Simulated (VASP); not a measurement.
# InSb5 (P4/mmm) in VASP: a series of runs, part 2 of 2

VASP 6.6.1. Earlier steps stand in the parts before.

## (3) Relaxation of cell and atoms, PBE

This run uses another cell than the first one, of 31.12 Å³/atom.

The input, INCAR:

```
SYSTEM = InSb5
ALGO = Normal ; EDIFF = 1E-6
EDIFFG = -0.04 ; ENCUT = 600
GGA = PE ; IBRION = 2
ISIF = 3 ; ISMEAR = 0
LASPH = .TRUE. ; LCHARG = .FALSE.
LREAL = .FALSE. ; LWAVE = .FALSE.
NELM = 80 ; NSW = 90
PREC = Accurate ; SIGMA = 0.1
```

The input, KPOINTS:

```
k-points
0
G
  6 6 1
  0 0 0
```

The input, POSCAR:

```
InSb5
1.0
    3.5324964100      0.0000000000      0.0000000000
    0.0000000000      3.5324964100      0.0000000000
    0.0000000000      0.0000000000     14.9635410400
In Sb
1 5
Direct
    0.5000000000      0.5000000000      0.0000000000
    0.5000000000      0.5000000000      0.3344822800
    0.5000000000      0.5000000000      0.6655177200
    0.0000000000      0.0000000000      0.1759868000
    0.0000000000      0.0000000000      0.8240132000
    0.0000000000      0.0000000000      0.5000000000
```

Potentials or basis: VASP PAW PBE potentials, release 64 (In_d, Sb).

The run is started by

```bash
> cat potpaw_PBE.64/In_d/POTCAR potpaw_PBE.64/Sb/POTCAR > POTCAR
> mpirun -np 1 vasp_std > vasp.out
```

OUTCAR:

```text
SYSTEM = InSb5
   EDIFF = 1E-6
   EDIFFG = -0.04
   ENCUT = 600
   GGA = PE
   IBRION = 2
   ISIF = 3
   ISMEAR = 0
   LASPH = .TRUE.
   LREAL = .FALSE.
   NELM = 80
   NSW = 90
   PREC = Accurate

 ion  position               nearest neighbor table
   1  0.500  0.500  0.000-   4 3.63   5 3.63   4 3.63   5 3.63   4 3.63   5 3.63   4 3.63   5 3.63

   2  0.500  0.500  0.334-   4 3.44   4 3.44   4 3.44   4 3.44   6 3.52   6 3.52   6 3.52   6 3.52

   3  0.500  0.500  0.666-   5 3.44   5 3.44   5 3.44   5 3.44   6 3.52   6 3.52   6 3.52   6 3.52

   4  0.000  0.000  0.176-   2 3.44   2 3.44   2 3.44   2 3.44   1 3.63   1 3.63   1 3.63   1 3.63

   5  0.000  0.000  0.824-   3 3.44   3 3.44   3 3.44   3 3.44   1 3.63   1 3.63   1 3.63   1 3.63

   6  0.000  0.000  0.500-   2 3.52   3 3.52   2 3.52   3 3.52   2 3.52   3 3.52   2 3.52   3 3.52

  LATTYP: Found a simple tetragonal cell.
 ALAT       =     3.5324964100
 C/A-ratio  =     4.2359677982

  Lattice vectors:

 A1 = (   3.5324964100,   0.0000000000,   0.0000000000)
 A2 = (   0.0000000000,   3.5324964100,   0.0000000000)
 A3 = (   0.0000000000,   0.0000000000,  14.9635410400)

Analysis of symmetry for initial positions (statically):
=====================================================================
 Subroutine PRICEL returns:
 Original cell was already a primitive cell.

 Routine SETGRP: Setting up the symmetry group for a
 simple tetragonal supercell.

 Subroutine GETGRP returns: Found 16 space group operations
 (whereof 16 operations were pure point group operations)
 out of a pool of 16 trial point group operations.

The static configuration has the point symmetry D_4h.

Analysis of symmetry for dynamics (positions and initial velocities):
=====================================================================
 Subroutine PRICEL returns:
 Original cell was already a primitive cell.

 Routine SETGRP: Setting up the symmetry group for a
 simple tetragonal supercell.

 Subroutine GETGRP returns: Found 16 space group operations
 (whereof 16 operations were pure point group operations)
 out of a pool of 16 trial point group operations.

The dynamic configuration has the point symmetry D_4h.

 Subroutine INISYM returns: Found 16 space group operations
 (whereof 16 operations are pure point group operations),
 and found     1 'primitive' translations

[... 94 lines left out ...]
   ISYM   =      2    0-nonsym 1-usesym 2-fastsym
   POTIM  = 0.5000    time-step for ionic-motion
   TEBEG  =    0.0;   TEEND  =   0.0 temperature during run
   PSTRESS=    0.0 pullay stress
   NELECT =      38.0000    total number of electrons
   NUPDOWN=      -1.0000    fix difference up-down
   EMIN   =  10.00;   EMAX   =-10.00  energy-range for DOS
   EFERMI =   0.00;   METHOD = LEGACY
   ISMEAR =     0;   SIGMA  =   0.10  broadening in eV -4-tet -1-fermi 0-gaus
   EFERMI_NEDOS =   21; number of points for ismear=-14 and -15
   IALGO  =     38    algorithm
   IMIX   =      4    mixing-type and parameters
     AMIX     =   0.40;   BMIX     =  1.00
     AMIX_MAG =   1.60;   BMIX_MAG =  1.00
  volume/ion in A,a.u.               =      31.12       210.01
  Fermi-wavevector in a.u.,A,eV,Ry     =   0.962949  1.819710 12.616292  0.927271
  Thomas-Fermi vector in A             =   2.092452
   LORBIT       =      0    0 simple, 1 ext, 2 COOP (PROOUT), +10 PAW based schemes
   GGA     = PE    functional components
   LHFCALC =     F    Hartree Fock is set to
   AEXX    =    0.0000 exact exchange contribution
   IVDW    =     0    specifies the selected vdW correction
   LEPSILON=     F    determine dielectric tensor
   LRPA    =     F    only Hartree local field effects (RPA)
 conjugate gradient relaxation of ions
 non-spin polarized calculation
 Gauss-broadening in eV      SIGMA  =   0.10
  energy-cutoff  :      600.00
  volume of cell :      186.72
 maximum number of plane-waves:      6256
   NGX = 15   NGY = 15   NGZ = 59

--------------------------------------- Ionic step        1  -------------------------------------------

 number of electron      38.0000011 magnetization

 Free energy of the ion-electron system (eV)
  ---------------------------------------------------
  ext. energy  EPLUGINS =         0.00000000
  ---------------------------------------------------
  free energy    TOTEN  =       -21.52064156 eV

  energy without entropy =      -21.48991244  energy(sigma->0) =      -21.50527700

 E-fermi :   6.6801     XC(G=0):  -9.5769

 val. band max:        6.6259459272   @ k =   0.3333   0.3333   0.0000
 cond. band min:       6.6859257922   @ k =   0.1667   0.1667   0.0000
 fundamental gap:      0.0599798650
 Fermi energy:         6.6800527515

 k-point     1 :       0.0000    0.0000    0.0000
  band No.  band energies     occupation
      1      -8.0471      2.00000
      2      -7.9386      2.00000
      3      -7.8513      2.00000
      4      -7.8513      2.00000
      5      -7.8335      2.00000
      6      -5.2674      2.00000
[... 568 lines left out ...]
--------------------------------------- Ionic step        9  -------------------------------------------

 number of electron      37.9999998 magnetization

 Free energy of the ion-electron system (eV)
  ---------------------------------------------------
  ext. energy  EPLUGINS =         0.00000000
  ---------------------------------------------------
  free energy    TOTEN  =       -21.99031589 eV

  energy without entropy =      -21.96774609  energy(sigma->0) =      -21.97903099

 E-fermi :   8.3643     XC(G=0): -10.1883

 val. band max:        8.1801052257   @ k =   0.3333   0.3333   0.0000
 cond. band min:       8.3723216715   @ k =   0.3333   0.3333   0.0000
 fundamental gap:      0.1922164458
 Fermi energy:         8.3642792749

 k-point     1 :       0.0000    0.0000    0.0000
  band No.  band energies     occupation
      1      -6.4351      2.00000
      2      -6.3038      2.00000
      3      -6.1699      2.00000
      4      -6.1699      2.00000
      5      -6.1216      2.00000
      6      -4.5774      2.00000
[... 282 lines left out ...]
  FREE ENERGIE OF THE ION-ELECTRON SYSTEM (eV)
  ---------------------------------------------------
  free  energy   TOTEN  =       -21.9903158947 eV

  energy  without entropy=      -21.9677460876  energy(sigma->0) =      -21.97903099

 reached required accuracy - stopping structural energy minimisation
```

CONTCAR:

```text
InSb5
   1.00000000000000
     3.3808112330218063    0.0000000000000000    0.0000000000000000
     0.0000000000000000    3.3808112330218063   -0.0000000000000000
     0.0000000000000000    0.0000000000000000   14.2088345449882976
  In              Sb
     1     5
Direct
     0.5000000000000000    0.5000000000000000    1.0000000000000000
     0.5000000000000000    0.5000000000000000    0.3362423169108886
     0.5000000000000000    0.5000000000000000    0.6637576830891112
     0.0000000000000000    0.0000000000000000    0.1717765386872220
     0.0000000000000000    0.0000000000000000    0.8282234613127779
     0.0000000000000000    0.0000000000000000    0.5000000000000000

  0.00000000E+00  0.00000000E+00  0.00000000E+00
  0.00000000E+00  0.00000000E+00  0.00000000E+00
  0.00000000E+00  0.00000000E+00  0.00000000E+00
  0.00000000E+00  0.00000000E+00  0.00000000E+00
  0.00000000E+00  0.00000000E+00  0.00000000E+00
  0.00000000E+00  0.00000000E+00  0.00000000E+00
```

Wall time 7.4 min (1 thread of Intel Xeon Platinum 8259CL at 2.50GHz (Skylake/Cascade Lake), shared host); peak memory 0.34 GiB.

Results:

```yaml
Free_energy: -21.9903 eV
Relaxed_volume: 27.07 Å³/atom
Relaxed_cell: a = 3.381 Å, b = 3.381 Å, c = 14.209 Å, α = 90.00°, β = 90.00°, γ = 90.00°
Space_group_after_relaxing_to_0.1_Å: P4/mmm (No. 123)
Energy_gained_by_relaxing: 78.3 meV/atom
Ionic_steps: 9
Pressure_after_relaxing: 0.1 GPa
Largest_force_after_relaxing: 0.035 eV/Å
```

Forces on the atoms (eV/Å):
```
In   0.000  0.000  0.000
Sb   0.000  0.000 -0.035
Sb   0.000  0.000  0.035
Sb   0.000  0.000 -0.023
Sb   0.000  0.000  0.023
Sb   0.000  0.000  0.000
```

Step by step:
| step | energy change (eV) | largest force (eV/Å) | pressure (GPa) | volume (Å³) |
| --- | --- | --- | --- | --- |
| 1 | 0.0000 | 0.0994 | -5.40 | 186.72 |
| 2 | -0.4388 | 0.2697 | 1.36 | 159.78 |
| 3 | -0.4538 | 0.2086 | 0.02 | 163.34 |
| 4 | -0.4536 | 0.2019 | -0.14 | 163.79 |
| 5 | -0.4583 | 0.1742 | -0.14 | 163.65 |
| 6 | -0.4667 | 0.0937 | -0.12 | 163.23 |
| 7 | -0.4591 | 0.1464 | 0.10 | 162.37 |
| 8 | -0.4679 | 0.0520 | -0.07 | 163.00 |
| 9 | -0.4697 | 0.0350 | 0.11 | 162.41 |

Final structure:
```yaml
crystal:
  lattice:
    - [3.38081, 0.00000, 0.00000]
    - [0.00000, 3.38081, 0.00000]
    - [0.00000, 0.00000, 14.20883]
  atoms:
    - { symbol: In, position: [0.50000, 0.50000, 0.00000] }
    - { symbol: Sb, position: [0.50000, 0.50000, 0.33624] }
    - { symbol: Sb, position: [0.50000, 0.50000, 0.66376] }
    - { symbol: Sb, position: [0.00000, 0.00000, 0.17178] }
    - { symbol: Sb, position: [0.00000, 0.00000, 0.82822] }
    - { symbol: Sb, position: [0.00000, 0.00000, 0.50000] }
```

Levels at points of the mesh, in eV from the Fermi level:
```
           k point  band 16  band 17  band 18  band 19  band 20  band 21  band 22  band 23
(0.00, 0.00, 0.00)     0.25     0.95     0.95     1.74     1.74     3.22     3.28     3.28
(0.50, 0.00, 0.00)    -1.71    -1.65    -1.33    -0.81     2.65     2.77     3.12     3.18
(0.50, 0.50, 0.00)    -3.52    -2.36    -1.81    -1.81    -1.36    -1.22    -0.98    -0.98
```

Caveat: the k points lie up to 0.44 Å⁻¹ apart in the final cell; the highest band isn't always empty, so the run may have too few bands; spin-orbit coupling is left out, which moves the levels of the heavy elements.

## (4) Relaxation of cell and atoms, PBE

This run uses another cell than the first one, of 27.07 Å³/atom.

The input, INCAR:

```
SYSTEM = InSb5
PREC = Accurate
ENCUT = 600
EDIFF = 1E-6
ISMEAR = 0
SIGMA = 0.1
LREAL = .FALSE.
LASPH = .TRUE.
NELM = 60
ALGO = Normal
ISIF = 3
LWAVE = .FALSE.
LCHARG = .FALSE.
GGA = PE
IBRION = 2
NSW = 90
EDIFFG = -0.04
```

The input, KPOINTS:

```
Automatic mesh
0
G
  6 6 2
  0 0 0
```

The input, POSCAR:

```
InSb5
1.0
    3.3845200536      0.0000000000      0.0000000000
    0.0000000000      3.3845200536      0.0000000000
    0.0000000000      0.0000000000     14.1813498839
In Sb
1 5
Direct
    0.5000000000      0.5000000000      0.0000000000
    0.5000000000      0.5000000000      0.3346045335
    0.5000000000      0.5000000000      0.6653954665
    0.0000000000      0.0000000000      0.1717531533
    0.0000000000      0.0000000000      0.8282468467
    0.0000000000      0.0000000000      0.5000000000
```

The run is started by

```bash
> cat potpaw_PBE.64/In_d/POTCAR potpaw_PBE.64/Sb/POTCAR > POTCAR
> mpirun -np 1 vasp_std > vasp.out
```

It took 9 min on 1 thread of Intel Xeon Platinum 8259CL at 2.50GHz (Skylake/Cascade Lake), shared host; peak memory 0.36 GiB.

Results (log left out):

| Quantity | Value |
| --- | --- |
| Free energy | -21.8266 eV |
| Relaxed volume | 27.48 Å³/atom |
| Relaxed cell | a = 3.370 Å, b = 3.370 Å, c = 14.515 Å, α = 90.00°, β = 90.00°, γ = 90.00° |
| Space group after relaxing (to 0.1 Å) | P4/mmm (No. 123) |
| Energy gained by relaxing | 3.6 meV/atom |
| Ionic steps | 8 |
| Pressure after relaxing | 0.1 GPa |
| Largest force after relaxing | 0.036 eV/Å |

Forces in eV/Å, atoms in the order of the input:
```
In   0.000  0.000  0.000
Sb   0.000  0.000  0.036
Sb   0.000  0.000 -0.036
Sb   0.000  0.000  0.019
Sb   0.000  0.000 -0.019
Sb   0.000  0.000  0.000
```

The path:
```csv
step,energy change (eV),largest force (eV/Å),pressure (GPa),volume (Å³)
1,0.0000,0.0601,0.93,162.45
2,-0.0131,0.0694,-0.35,166.15
3,-0.0133,0.0695,-0.28,165.86
4,-0.0184,0.0657,-0.21,165.67
5,-0.0206,0.0616,-0.13,165.44
6,-0.0212,0.0506,0.09,164.78
7,-0.0212,0.0501,0.11,164.75
8,-0.0218,0.0360,0.08,164.86
```

Final structure:
```xyz
6
Lattice="3.3702 0.0000 0.0000 0.0000 3.3702 0.0000 0.0000 0.0000 14.5145" Properties=species:S:1:pos:R:3 pbc="T T T"
In    1.6851    1.6851    0.0000
Sb    1.6851    1.6851    4.8770
Sb    1.6851    1.6851    9.6376
Sb    0.0000    0.0000    2.4911
Sb    0.0000    0.0000   12.0235
Sb    3.3702    0.0000    7.2573
```

Levels at points of the mesh, in eV from the Fermi level:
```csv
k point,band 16,band 17,band 18,band 19,band 20,band 21,band 22,band 23
"(0.00, 0.00, 0.00)",0.40,1.07,1.07,1.85,1.85,3.07,3.28,3.28
"(0.50, 0.00, 0.00)",-1.91,-1.81,-1.40,-0.91,2.37,2.47,2.89,3.23
"(0.50, 0.50, 0.00)",-3.46,-2.24,-1.87,-1.87,-1.28,-1.16,-1.06,-1.06
"(0.00, 0.00, 0.50)",0.97,0.97,1.16,1.33,2.07,2.07,2.93,2.93
"(0.50, 0.00, 0.50)",-3.13,-2.97,0.31,0.49,0.63,1.10,3.23,3.28
"(0.50, 0.50, 0.50)",-3.14,-2.39,-2.39,-2.20,-1.41,-1.38,-0.50,-0.50
```

Caveat: the highest band isn't always empty, so the run may have too few bands; spin-orbit coupling is left out, which moves the levels of the heavy elements.

## (5) Single point, PBE

This run uses another cell than the first one, of 28.26 Å³/atom.

The input, INCAR:

```
PREC = Accurate ; ENCUT = 520
EDIFF = 1E-6 ; ISMEAR = 0
SIGMA = 0.1 ; LREAL = False
LASPH = True ; NELM = 80
ALGO = Normal ; ISIF = 2
LWAVE = False ; LCHARG = False
GGA = PE ; NBANDS = 28
```

The input, KPOINTS:

```
regular mesh
0
Gamma
  12 12 4
```

The input, POSCAR:

```
InSb5
1.0
    3.1615727531      0.0000000000      0.0000000000
    0.0000000000      3.1615727531      0.0000000000
    0.0000000000      0.0000000000     16.9663914271
In Sb
1 5
Direct
    0.5000000000      0.5000000000      0.0000000000
    0.5000000000      0.5000000000      0.3419408220
    0.5000000000      0.5000000000      0.6580591780
    0.0000000000      0.0000000000      0.1644608495
    0.0000000000      0.0000000000      0.8355391505
    0.0000000000      0.0000000000      0.5000000000
```

The run is started by

```bash
> cat potpaw_PBE.64/In_d/POTCAR potpaw_PBE.64/Sb/POTCAR > POTCAR
> mpirun -np 1 vasp_std > vasp.out
```

Run time: 5 min. Hardware: 1 thread of Intel Xeon Platinum 8259CL at 2.50GHz (Skylake/Cascade Lake), shared host; peak memory 0.49 GiB.

It converged, with:

| Quantity | Value |
| --- | --- |
| Free energy | -21.8563 eV |
| Pressure | -0.1 GPa |
| Largest force | 0.006 eV/Å |
| Band gap on the k mesh | zero (bands 19 and 20 overlap by 4.75 eV) |

Forces on the atoms (eV/Å):
```
In   0.000  0.000  0.000
Sb   0.000  0.000  0.005
Sb   0.000  0.000 -0.005
Sb   0.000  0.000  0.006
Sb   0.000  0.000 -0.006
Sb   0.000  0.000  0.000
```

Levels at points of the mesh, in eV from the Fermi level:
```tsv
k point	band 16	band 17	band 18	band 19	band 20	band 21	band 22	band 23
(0.00, 0.00, 0.00)	2.07	2.31	2.31	3.09	3.09	3.44	3.44	4.09
(0.50, 0.00, 0.00)	-2.91	-2.74	-1.42	-1.30	0.66	0.83	1.36	2.27
(0.50, 0.50, 0.00)	-3.07	-2.34	-2.34	-1.54	-1.54	-0.98	-0.32	-0.17
(0.00, 0.00, 0.50)	2.31	2.31	3.03	3.03	3.28	3.59	3.59	3.94
(0.50, 0.00, 0.50)	-3.19	-3.01	-0.85	-0.67	-0.36	0.25	1.93	2.72
(0.50, 0.50, 0.50)	-2.86	-2.55	-2.55	-1.46	-1.46	-0.97	-0.34	-0.24
```

Caveat: spin-orbit coupling is left out, which moves the levels of the heavy elements.

## (6) Summary

| task | cell | k mesh | cutoff (eV) | gap on the mesh (eV) | pressure (GPa) | relaxed volume (Å³/atom) | largest force (eV/Å) |
| --- | --- | --- | --- | --- | --- | --- | --- |
| single point | a = 3.377, b = 3.377, c = 14.503 Å, 6 atoms, atomic positions A | 6 × 6 × 2 | 520 | none | -0.2 | - | 0.02 |
| relaxation of cell and atoms | relaxed from a = 3.532, b = 3.532, c = 14.964 Å, 6 atoms, atomic positions B | 6 × 6 × 1 | 600 | - | 0.1 | 27.07 | 0.03 |
| relaxation of cell and atoms | relaxed from a = 3.385, b = 3.385, c = 14.181 Å, 6 atoms, atomic positions C | 6 × 6 × 2 | 600 | - | 0.1 | 27.48 | 0.04 |
| single point | a = 3.162, b = 3.162, c = 16.966 Å, 6 atoms, atomic positions D | 12 × 12 × 4 | 520 | none | -0.1 | - | 0.01 |

Alike in all rows: level PBE; potentials or basis VASP PAW PBE potentials, release 64 (In_d, Sb); no spin polarisation; smearing gaussian 0.1 eV.

Caveats: some runs use coarse meshes; spin-orbit coupling is left out, which moves the levels of the heavy elements; the highest band isn't always empty, so the run may have too few bands (at least some runs).

Absolute energies hang on the potentials; compare differences alone.

Checking the settings:

The output of some of the VASP runs behind these results holds a warning:

```
Your highest band is occupied at some k-points! Unless you are
performing a calculation for an insulator or semiconductor, without
unoccupied bands, you have included TOO FEW BANDS!! Please increase
the parameter NBANDS in file INCAR to ensure that the highest band
is unoccupied at all k-points. It is always recommended to include
a few unoccupied bands to accelerate the convergence of
molecular-dynamics runs (even for insulators or semiconductors),
since the presence of unoccupied bands improves wavefunction
prediction and helps to suppress 'band-crossings'.
```

With so few bands the highest one wasn't always empty. A run without an empty band can't tell whether further states should be occupied, and if they should, its results are off.

The runs in the next table were repeated with the change shown and all else as before. The warning no longer appears. No other runs are compared here.

| run | change | quantity | first run | second run |
| --- | --- | --- | --- | --- |
| InSb5, PBE, 6×6×1 mesh | NBANDS default → 33 | energy per atom, σ → 0 (eV) | -3.6632 | -3.6774 |
| InSb5, PBE, 6×6×2 mesh | NBANDS default → 33 | energy per atom, σ → 0 (eV) | -3.6363 | -3.6460 |

As far as this setting goes, the second runs' values are the better ones. But at least one second run ends far from its input cell, whose plane waves it kept, so it should be relaxed again from there. The other settings and the input cells are as before, and weren't tested. What the text above works out from the first values needs another look.

All runs used VASP 6.6.1, the later ones in a build with local bug fixes that don't change this comparison. The second runs took 213 s to 5.1 min each on one core of an Intel Xeon, on a shared host.
